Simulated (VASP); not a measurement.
# SrCa in VASP: a series of runs, part 2 of 2

VASP 6.6.1. The steps go on from the part before.

**3. Single point, LDA**

This run uses another cell than the first one, of 67.00 Å³/atom, 1.124 times its volume.

File INCAR:

```
SYSTEM = SrCa
PREC     = Accurate       ! precision mode
ENCUT    = 520            ! plane-wave cutoff, eV
EDIFF    = 1E-6           ! SCF threshold, eV
ISMEAR   = -1             ! smearing method
SIGMA    = 0.15           ! smearing width, eV
LREAL    = .False.        ! projectors in reciprocal space
LASPH    = .True.         ! aspherical terms in the spheres
NELM     = 60             ! most SCF steps
ALGO     = Normal         ! electronic algorithm
ISIF     = 2              ! what is computed and relaxed
LWAVE    = .False.        ! write WAVECAR
LCHARG   = .True.         ! write CHGCAR
LDIPOL   = .True.       
IDIPOL   = 3            
DIPOL    = 0.5 0.5 0.500
LELF     = .True.         ! ELF
LVHAR    = .True.       
LVACPOTAV= .True.       
NBANDS   = 28             ! bands
```

File KPOINTS:

```
regular mesh
0
Gamma
  5 5 1
  0 0 0
```

File POSCAR:

```
SrCa
1.0
    4.1347482800      0.0000000000      0.0000000000
   -2.0673741400      3.5807970600      0.0000000000
    0.0000000000      0.0000000000     18.1024865450
Sr Ca
2 2
Direct
    0.3333333333      0.6666666667      0.4069880398
    0.0000000000      1.0000000000      0.7790358805
    0.0000000000      0.0000000000      0.2209641195
    0.6666666667      0.3333333333      0.5930119602
```

Potentials or basis: VASP PAW LDA potentials, release 64 (Sr_sv, Ca_sv).

On the command line:

```
$ cat potpaw_LDA.64/Sr_sv/POTCAR potpaw_LDA.64/Ca_sv/POTCAR > POTCAR
$ mpirun -np 1 vasp_std > vasp.out
```

It took 65 s on 1 thread of Intel Xeon Platinum 8375C at 2.90GHz (Ice Lake), shared host; peak memory 0.29 GiB.

Results (log left out):

| Property | Result |
| --- | --- |
| Free energy | -7.3233 eV |
| Largest force | 0.241 eV/Å |

Forces in eV/Å, atoms in the order of the input:
```
Sr   0.000  0.000 -0.084
Sr   0.000  0.000 -0.229
Ca   0.000  0.000  0.241
Ca   0.000  0.000  0.072
```

Levels at points of the mesh, in eV from the Fermi level:
```csv
k point,band 18,band 19,band 20,band 21,band 22,band 23
"(0.00, 0.00, 0.00)",-3.08,-2.38,-1.49,-0.02,0.70,0.76
```

**4. Single point, LDA**

This run uses another cell than the first one, of 74.41 Å³/atom, 1.248 times its volume.

File INCAR:

```
SYSTEM = SrCa
  PREC = Accurate
  ENCUT = 520
  EDIFF = 1E-6
  ISMEAR = -1
  SIGMA = 0.15
  LREAL = .FALSE.
  LASPH = .TRUE.
  NELM = 80
  ALGO = Normal
  ISIF = 2
  LWAVE = .FALSE.
  LCHARG = .FALSE.
  LDIPOL = .TRUE.
  IDIPOL = 3
  DIPOL = 0.5 0.5 0.500
  NBANDS = 28
```

File KPOINTS:

```
regular mesh
0
G
  5 5 1
  0 0 0
```

File POSCAR:

```
SrCa
1.0
    4.1347482800      0.0000000000      0.0000000000
   -2.0673741400      3.5807970600      0.0000000000
    0.0000000000      0.0000000000     20.1024865450
Sr Ca
2 2
Direct
    0.3333333333      0.6666666667      0.4162418165
    0.0000000000      1.0000000000      0.7512745506
    0.0000000000      0.0000000000      0.2487254494
    0.6666666667      0.3333333333      0.5837581835
```

Potentials or basis: VASP PAW LDA potentials, release 64 (Sr_sv, Ca_sv).

On the command line:

```
$ cat potpaw_LDA.64/Sr_sv/POTCAR potpaw_LDA.64/Ca_sv/POTCAR > POTCAR
$ mpirun -np 1 vasp_std > vasp.out
```

OUTCAR:

```text
SYSTEM = SrCa
   PREC = Accurate
   ENCUT = 520
   EDIFF = 1E-6
   ISMEAR = -1
   LREAL = .FALSE.
   LASPH = .TRUE.
   NELM = 80
   ISIF = 2

 ion  position               nearest neighbor table
   1  0.333  0.667  0.416-   4 4.13   4 4.13   3 4.13   3 4.13   4 4.13   3 4.13
   2  0.000  0.000  0.751-   4 4.13   4 4.13   4 4.13
   3  0.000  0.000  0.249-   1 4.13   1 4.13   1 4.13
   4  0.667  0.333  0.584-   1 4.13   1 4.13   2 4.13   2 4.13   1 4.13   2 4.13

  LATTYP: Found a hexagonal cell.
 ALAT       =     4.1347482800
 C/A-ratio  =     4.8618404758

  Lattice vectors:

[... 335 lines left out ...]
  -------------------------------------------------------------------------------------
  Total       -2.1473524     -2.1473524     -2.3013000      0.0000000      0.0000000      0.0000000
  in kB      -11.5594015    -11.5594016    -12.3881156      0.0000000      0.0000000      0.0000000
  external PRESSURE =     -11.8356395 kB  Pullay stress =       0.0000000 kB

 VOLUME and BASIS-vectors are now :
 -----------------------------------------------------------------------------
  energy-cutoff  :      520.00
  volume of cell :      297.63
      direct lattice vectors                 reciprocal lattice vectors
     4.134748280  0.000000000  0.000000000     0.241852691  0.139633716  0.000000000
    -2.067374140  3.580797060  0.000000000     0.000000000  0.279267432  0.000000000
     0.000000000  0.000000000 20.102486545     0.000000000  0.000000000  0.049745090

 POSITION                                       TOTAL-FORCE (eV/Angst)
 -----------------------------------------------------------------------------------
     -0.00000      2.38720      8.36750        -0.000000      0.000000     -0.085197
      0.00000      0.00000     15.10249         0.000000     -0.000000     -0.243610
      0.00000      0.00000      5.00000         0.000000     -0.000000      0.256223
      2.06737      1.19360     11.73499        -0.000000      0.000000      0.072585
 -----------------------------------------------------------------------------------
    total drift:                               -0.000000      0.000000     -0.000740

  FREE ENERGIE OF THE ION-ELECTRON SYSTEM (eV)
  ---------------------------------------------------
  free  energy   TOTEN  =        -7.3150849020 eV

  energy  without entropy=       -6.8952860985  energy(sigma->0) =       -7.10518550

 vacuum level on the upper side and lower side of the slab         1.933         2.074
```

OSZICAR:

```text
N       E                     dE             d eps       ncg     rms          rms(c)
DAV:   1     0.306509019227E+03    0.30651E+03   -0.18657E+04   328   0.117E+03
DAV:   2     0.177252004467E+02   -0.28878E+03   -0.28421E+03   324   0.322E+02
DAV:   3    -0.545662178688E+01   -0.23182E+02   -0.23003E+02   456   0.629E+01
[... 13 lines left out ...]
DAV:  17    -0.731499032422E+01   -0.21394E-03   -0.15355E-04   336   0.207E-02    0.956E-03
DAV:  18    -0.731506633706E+01   -0.76013E-04   -0.44029E-05   288   0.101E-02    0.154E-02
DAV:  19    -0.731507945668E+01   -0.13120E-04   -0.12894E-05   280   0.549E-03    0.123E-02
DAV:  20    -0.731508501102E+01   -0.55543E-05   -0.18851E-05   272   0.639E-03    0.493E-03
DAV:  21    -0.731508490203E+01    0.10899E-06   -0.30773E-06   240   0.318E-03
   1 F= -.73150849E+01 E0= -.71051855E+01  d E =-.419799E+00
```

stdout:

```text
POSCAR found type information on POSCAR SrCa
 POSCAR found :  2 types and       4 ions
 scaLAPACK will be used
 LDA part: xc-table for (Slater(with rela. corr.)+CA(PZ))
 , standard interpolation
 POSCAR, INCAR and KPOINTS ok, starting setup
 FFT: planning ... GRIDC
 FFT: planning ... GRID_SOFT
 FFT: planning ... GRID
 WAVECAR not read
 entering main loop
```

It took 58 s on 1 thread of Intel Xeon Platinum 8375C at 2.90GHz (Ice Lake), shared host; peak memory 0.31 GiB.

What came out:

```yaml
Free_energy: -7.3151 eV
Largest_force: 0.256 eV/Å
Band_gap_on_the_k_mesh: 0.20 eV, indirect (least direct gap 0.31 eV)
```

Forces on the atoms (eV/Å):
```
Sr   0.000  0.000 -0.085
Sr   0.000  0.000 -0.244
Ca   0.000  0.000  0.256
Ca   0.000  0.000  0.073
```

Levels at points of the mesh, in eV from the valence-band top:
```csv
k point,band 18,band 19,band 20,band 21,band 22,band 23
"(0.00, 0.00, 0.00)",-2.98,-2.25,-1.40,0.20,0.63,0.93
```

**5. Overview**

| cell | gap on the mesh (eV) | largest force (eV/Å) |
| --- | --- | --- |
| a = 4.135, b = 4.135, c = 16.102 Å, angles 90.0, 90.0, 120.0°, 4 atoms | none | 0.14 |
| a = 4.135, b = 4.135, c = 18.102 Å, angles 90.0, 90.0, 120.0°, 4 atoms | - | 0.24 |
| a = 4.135, b = 4.135, c = 20.102 Å, angles 90.0, 90.0, 120.0°, 4 atoms | 0.20 | 0.26 |

Alike in all rows: task single point; level LDA; potentials or basis VASP PAW LDA potentials, release 64 (Sr_sv, Ca_sv); no spin polarisation; k mesh 5 × 5 × 1; cutoff (eV) 520; smearing fermi-dirac 0.15 eV.

Total energies depend on the potentials used, so only differences within one code and one set of settings carry meaning.

A closer look at the VASP input:

The output of one of the VASP runs behind these results (SrCa, LDA, 5×5×1 mesh; its input isn't in this part, but step 5 uses its results) holds a warning:

```
The minimum charge density times volume of the cell along the axis
of the dipole correction is larger 1E-1, which could mean that your
workfunction is not accurate as there is no field free region in
your cell. Please consider either increasing the size of your cell
along the dipole correction (vacuum dimension) or perhaps
increasing the precision of your calculation.
```

The vacuum is too thin. The density hasn't died away where the dipole correction puts its step in the potential, so the correction isn't reliable.

The run was repeated with 8 Å more vacuum around the slab, and nothing else changed.

The warning no longer appears.

|  | first run | second run |
| --- | --- | --- |
| dipole moment along the normal (e·Å) | -0.025 | -0.007 |
| energy per atom, σ → 0 (eV) | -1.7980 | -1.7763 |
| largest force on an atom, counting any that are held fixed (eV/Å) | 0.136 | 0.259 |

With the change the energy per atom rises by 0.0217 eV and the largest force rises by 0.123 eV/Å. As far as this setting goes, the second run's values are the better ones. The other settings are as before, and weren't tested. The second run is a new one, and none of those above.

Both runs used VASP 6.6.1, the later one in a build with local bug fixes that don't change this comparison. The second took 105 s on one core of an Intel Xeon Platinum 8375C, on a shared host.
